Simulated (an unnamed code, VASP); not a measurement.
**Cross-check of SnSe2 between VASP and the unnamed code**

One calculation is typed for both programs; each brings its own data sets. How far apart do they land? The cell is taken from a series of runs on this material, whose earlier steps may have relaxed, scaled, displaced or heated it; both programs get it as it stands.

Main program and level: unnamed code; plane waves, with VASP 6.6.1 beside it; PBEsol.

## 1. Set-up

The cell holds 3 atoms: 1 Sn and 2 Se. Its edges and angles: a = 3.802 Å, b = 3.802 Å, c = 29.927 Å, α = 90.0°, β = 90.0°, γ = 120.0°. Vacuum lies along c.

## 2. The unnamed code: zone-centre phonons, PBEsol

The unnamed code runs on its default PAW (the set named soft_2) files.

Second derivatives magnify differences that forces hide, and they need a tight electronic threshold.

Contents of input.yaml:

```yaml
crystal:
  lattice:
    - [3.8022403581, 0.0, 0.0]
    - [-1.9011201791, 3.2928367414, 0.0]
    - [0.0, 0.0, 29.9272]
  atoms:
    - { symbol: Sn, position: [0.0, 0.0, 0.3341441899] }
    - { symbol: Se, position: [0.3333333333, 0.6666666667, 0.3871645962] }
    - { symbol: Se, position: [0.6666666667, 0.3333333333, 0.2811237836] }
  periodic: [true, true, false]
kpoints:
  mp_grid: { grid: [9, 9, 1] }
hamiltonian:
  xc: pbesol
scf:
  occupations: { method: fixed }
output:
  eigenvalues: true
phonons:
  method: dfpt
  qmesh: [3, 3, 1]
  temperatures: { t_max: 1000, t_step: 50 }
  qpath:
    path:
      - [0.0, 0.0, 0.0]
      - [0.5, 0.0, 0.0]
      - [0.33333333, 0.33333333, 0.0]
      - [0.0, 0.0, 0.0]
    npoints: 10
  isolated: true
  non_analytic_term:
    high_frequency_dielectric_tensor: [[3.1005, 0.0, 0.0], [0.0, 3.1005, 0.0], [0.0, 0.0, 1.1766]]
    born_effective_charges:
      - { species: Sn, tensor: [[4.9193, 0.0, 0.0], [0.0, 4.9193, 0.0], [0.0, 0.0, 0.2849]] }
      - { species: Se, tensor: [[-2.4597, 0.0, 0.0], [0.0, -2.4597, 0.0], [0.0, 0.0, -0.1425]] }
      - { species: Se, tensor: [[-2.4597, 0.0, 0.0], [0.0, -2.4597, 0.0], [0.0, 0.0, -0.1425]] }
    source: "zone-centre run at this cell"
```

Started as:

```
$ dft run input.yaml --threads 8 --pin off --max-ram 14336MiB --backend cpu --events-out ev --progress --plain --runs-dir out
```

Numbers of over 12 decimals in the logs are rounded to 6 here.

Output:

```text
Warning: phonons: the dynamical matrix that this run interpolates holds no multipole term above the dipole-dipole one, and a site of this crystal is no centre of inversion, so its interpolated transverse optical and acoustic branches and sound speeds can stay off near Gamma, and the density of states and the thermodynamics with them. What a run solves at a wave vector of phonons.qpoints, Gamma apart, where the deck admits one, is free of this, and under fd what a larger phonons.supercell samples
Warning: crystal.symmetry: narrowed to the stabiliser of the run's FFT grids — unitary ops 12 → 6. A phonons.method: dfpt run fills in the rows of the dynamical matrix that it does not solve by its symmetry operations, which is exact only for operations that map its FFT grids onto themselves: filled in by any other, the frequencies could depend on the order in which like atoms are typed, or, by more than the grids' own error, on where the crystal sits among the grids' points. Excluded: 6 operations. The run can therefore solve more perturbations, solve them on more k-points, or both, and cost more. [rest of the remark cut]
Engine: dft, aarch64-unknown-linux-gnu
Pseudopotentials: kind: paw
Pseudopotential: Sn, paw, valence charge 14, recommended cutoff 420 eV (normal), Sn.paw
Pseudopotential: Se, paw, valence charge 16, recommended cutoff 420 eV (normal), Se.paw
Functional definition: PBEsol
  exchange = pbesol_x
  correlation = pbesol_c
Crystal: 3 atoms, lattice volume = 374.693 Å³
Basis set: ecut = 420 eV, 7301 PW (Γ), exchange–correlation on 54×54×432 points (8 copies of the dense FFT grid, shifted against one another)
Bands: 28, of which v1, the nominal top of the filled ones, is band 23 counted from 1 (22 counted from 0)
Symmetry: 12 space group operations
k-points: 12 of 81 (irreducible under 6 space group operations, time reversal used)
Non-local potential: Sn, projectors of the file, l = 0: 2, l = 1: 2, l = 2: 2, l = 3: 2
Non-local potential: Se, projectors of the file, l = 0: 2, l = 1: 2, l = 2: 3, l = 3: 1
PAW form: soft (Blöchl's): semilocal exchange-correlation on the pseudo side does not see the compensation charge
PAW frozen core: Sn, regenerated for the run's functional, and the local potential with it (the file was generated under x = pbe(κ = 0.804, μ = 0.219515), c = pbe(β = 0.066725))
PAW frozen core: Se, regenerated for the run's functional, and the local potential with it (the file was generated under x = pbe(κ = 0.804, μ = 0.219515), c = pbe(β = 0.066725))
PAW one-centre angular grid: Sn, 590 points (default); XC on 64 Gauss nodes
PAW one-centre angular grid: Se, 590 points (default); XC on 64 Gauss nodes
Initial density: superposition of atomic densities (neutral atoms: chi_scale 0, normalization atom), corrected by the library's trained network
Initial wavefunctions: pseudopotential atomic-orbital guess
Functional: x = pbesol(κ = 0.804, μ = 0.123457), c = pbesol(β = 0.046)
SCF iter   1: F=—  HF=-16799.165737 eV  |F-HF|=—  |Δ(HF+E_count)|=         —  Δρ=1.26e-3  dr2=6.30e-3  ethr=1.77e-3  ⟨swp⟩=7.6  Hψ=1475  notcnv=0  defer=33
preconditioner: auto → Resta (q_TF=auto, 1.923 Å⁻¹)  ε∞=1.6  [insulator: Δε(μ)=0.786 eV  Ē_g=9.920 eV  n_scr=36 (ndim 8)  ℏωp=7.7 eV  f_vac=0.772  ε∞_Penn≈1.6  vacuum switching on, ρ_ref=7.1e-3 e/Å³]
SCF iter   2: F=—  HF=-16799.160738 eV  |F-HF|=—  |Δ(HF+E_count)|=   5.00e-3  Δρ=4.72e-4  dr2=6.52e-4  ethr=1.37e-5  ⟨swp⟩=5.7  Hψ=1011  notcnv=0  defer=35
SCF iter   3: F=—  HF=-16799.161237 eV  |F-HF|=—  |Δ(HF+E_count)|=   4.99e-4  Δρ=1.68e-4  dr2=1.08e-4  ethr=1.42e-6  ⟨swp⟩=2.7  Hψ=525  notcnv=0  defer=35
SCF iter   4: F=—  HF=-16799.161358 eV  |F-HF|=—  |Δ(HF+E_count)|=   1.21e-4  Δρ=6.81e-5  dr2=1.69e-5  ethr=2.34e-7  ⟨swp⟩=3.1  Hψ=522  notcnv=0  defer=35
SCF iter   5: F=—  HF=-16799.161375 eV  |F-HF|=—  |Δ(HF+E_count)|=   1.65e-5  Δρ=1.92e-5  dr2=3.13e-6  ethr=3.66e-8  ⟨swp⟩=3.0  Hψ=516  notcnv=0  defer=35
SCF iter   6: F=—  HF=-16799.161419 eV  |F-HF|=—  |Δ(HF+E_count)|=   4.41e-5  Δρ=4.21e-6  dr2=5.62e-8  ethr=6.80e-9  ⟨swp⟩=2.7  Hψ=463  notcnv=0  defer=35
SCF iter   7: F=—  HF=-16799.161419 eV  |F-HF|=—  |Δ(HF+E_count)|=   1.74e-7  Δρ=1.13e-6  dr2=3.38e-9  ethr=1.22e-10  ⟨swp⟩=3.5  Hψ=743  notcnv=0  defer=35
SCF iter   8: F=—  HF=-16799.161419 eV  |F-HF|=—  |Δ(HF+E_count)|=   5.63e-8  Δρ=1.61e-7  dr2=7.55e-11  ethr=7.34e-12  ⟨swp⟩=3.2  Hψ=700  notcnv=0  defer=35
SCF iter   9: F=—  HF=-16799.161419 eV  |F-HF|=—  |Δ(HF+E_count)|=   1.11e-9  Δρ=7.21e-8  dr2=1.52e-11  ethr=1.00e-12  ⟨swp⟩=26.9  Hψ=3119  notcnv=0
SCF iter  10: F=-16799.161419 eV  HF=-16799.161419 eV  |F-HF|=2.55e-11  |Δ(HF+E_count)|=  1.09e-11  Δρ=6.54e-9  dr2=1.32e-13  ethr=1.00e-12  ⟨swp⟩=7.0  Hψ=1539  notcnv=0
SCF 1 converged in 10 iterations: F = -16799.161419 eV  dr2 = 1.32e-13
  greatest PAW one-centre occupation: 1.000 electrons in one spin orbital (limit 2), on the Se atom at site 2 (counted from 0), in its partial waves of l = 2
NSCF: frozen V_eff on 12 k-points
NSCF: frozen V_eff on 25 k-points
DFPT response loops at q = (0, 0, 0) (fractional): preconditioner auto → none (the input reference at scf.mixing.eps_inf says where Resta's filter doesn't serve); β = 0.50; Broyden in place of MSR1
NSCF: frozen V_eff on 90 k-points
DFPT response loops at q = (0, 0.333333, 0) (fractional): mixed as the last ones told, above
NSCF: frozen V_eff on 90 k-points
DFPT response loops at q = (0.333333, 0.333333, 0) (fractional): mixed as the last ones told, above
SCF converged after 10 iterations
Free energy (F): -16799.161419 eV
Harris-Foulkes:  -16799.161419 eV  (|F-HF|=2.55e-11)
Internal energy: -16799.161419 eV  (E = F + TS)
E sigma→0 (E₀):  -16799.161419 eV
Fermi energy:    -5.980604 eV
--- Per-component energies (eV) ---
  E_band       = -1501.531218
  E_kinetic    = 424.961603
  E_local      = -95383.469342  (includes V_loc(G=0)·N_el)
  E_nonlocal   = -1214.531596
  E_hartree    = 47444.672045
  E_xc         = -584.283500
  E_vxc        = -291.329817  (∫ρ·V_xc dr)
  E_paw        = -7805.533912  (= ΣΔE_a)
  E_vpaw       = 73.495085  (= ΣTr[D̂ρ^β])
  E_aug_tail   = -0.001232  (compensation charges beyond the density's cutoff)
  E_ewald      = 40316.722773
  E_core_change = 2.301741  (= ΣΔE_core)
  E_smearing   = -0.000000  (= −TS)
  E_closure    = -0.000000  (closes the sum)
  Σ components = -16799.161419   (vs F -16799.161419, Δ=0.00e0)
--- Band table (eV; the first three rows and the last of 12) ---
  k-point 0: bands = [... 19 lower, -6.4654, -6.4654, -6.0597, -6.0597, -4.3534, -2.9472, -1.3745, -1.3745, ... 1 higher]
  k-point 1: bands = [... 19 lower, -7.1336, -6.8478, -6.6930, -5.9806, -3.7860, -2.3038, -1.5029 (-1.5029°), -1.0859, ... 1 higher]
  k-point 2: bands = [... 19 lower, -7.7584, -7.4534, -6.9296, -6.0549, -3.9507, -1.9806, -0.5946 (-0.5946°), -0.5418, ... 1 higher]
  k-point 11: bands = [... 19 lower, -9.7570, -9.3784, -6.9001, -6.9001, -4.1647, -0.7577, -0.7577, 0.6592, ... 1 higher]
  ° read free of the cell's end (the report's vacuum.weakly_bound_levels)
--- Phonons (Γ-DFPT): 6 representative perturbations + reference (Σ response iterations 20) ---
  ASR residual: 1.015e-4 → 0.000e0 eV/Å²; symmetrization residual: 2.482e-5 eV/Å²
  The last average, over the group as it would stand without the narrowing to the FFT grids, took up to 2.035e-5 eV/Å² of the zone centre's force constants
  ASR residual per site (eV/Å²): 1.01e-4 2.83e-5 2.16e-5
  Γ frequencies (cm⁻¹): 0.00 0.00 0.00 108.72 108.72 146.67 146.67 184.31 258.05
--- Phonons (arbitrary-q DFPT): 3 irreducible q on the 3×3×1 mesh ---
  q = [0.0000, 0.0000, 0.0000] (star 1, of the zone-centre solve; hermiticity 2.99e-6, symmetrization 7.47e-11, taken by the last average 1.23e-6): -0.00 0.00 0.00 108.72 108.72 146.67 146.67 184.31 258.05
  q = [0.0000, 0.3333, 0.0000] (star 6, 9 solved perturbations on 45 of 81 k-point pairs; hermiticity 2.66e-6, symmetrization 2.41e-10, taken by the last average 1.31e-6): 41.58 61.78 103.23 110.55 151.66 158.21 166.73 180.29 220.14
  q = [0.3333, 0.3333, 0.0000] (star 2, 6 solved perturbations in 192 linear systems a pass and spin channel, the states on 45 of 81 k-point pairs; hermiticity 2.34e-6, symmetrization 3.00e-6, taken by the last average 1.81e-6): 55.18 111.71 111.71 139.84 139.84 154.90 155.97 192.67 192.67
  sum rule: each row above includes the acoustic sum rule's correction from the zone centre's row sums; it moved no ω² by more than (0.48 cm⁻¹)²
  mesh force constants: q→R imaginary residual 0.00e0; ASR residual 1.015e-4 → 0.000e0 eV/Å²; symmetrization residual 8.882e-15 eV/Å²
  interpolated dispersion: 31 rows × 9 modes
  density of states and harmonic sums: on the 21×21×1 q-mesh, interpolated from the force constants of a 3×3×1 supercell (with the dipole–dipole term of supplied tensors)
  largest difference from the sums on the solved wave vectors: F 4.72e-2 eV, S 6.13e-5 and C_V 1.40e-5 eV/K
  zero-point energy: 0.073862 eV/cell   skipped modes (ω ≤ 0): 12, of them read as no rigid motion or as one in doubt: 9 (1.633e-1 modes/cell left out, lowest -16.59 cm⁻¹)   left out of the sums: 1.89e-2 of the cell's modes: C_V's classical limit lies that fraction below 3 k_B per atom; for a crystal, a wire or a layer, F and S can be off by more, and a phonons.interpolated_qmesh denser along its periods is the remedy for the sampling
```

Wall time 1.9 min (8 threads of Arm Neoverse V2, shared host); peak memory 2 GiB.

Reading the cycles: dr2 is the Hartree energy of the density residual (eV), the measure of convergence; HF is the Harris–Foulkes estimate of the energy, which meets the free energy F at convergence.

[end of part 1 of 2]

[Lines on the potential files, build, host, timing and source positions are cut from VASP's logs without a mark.]

[Logs are printed without paths, hosts, clocks, repeated set-up lines and the standing remarks that a program may print on its own settings, such as how far it seeks lower states.]

[Hosts, paths, dates, database ids (printed as entryN), source tags and the programs' standing remarks are cut or masked in the printed files.]

[VASP runs that did not converge can be left out without a line of their own.]
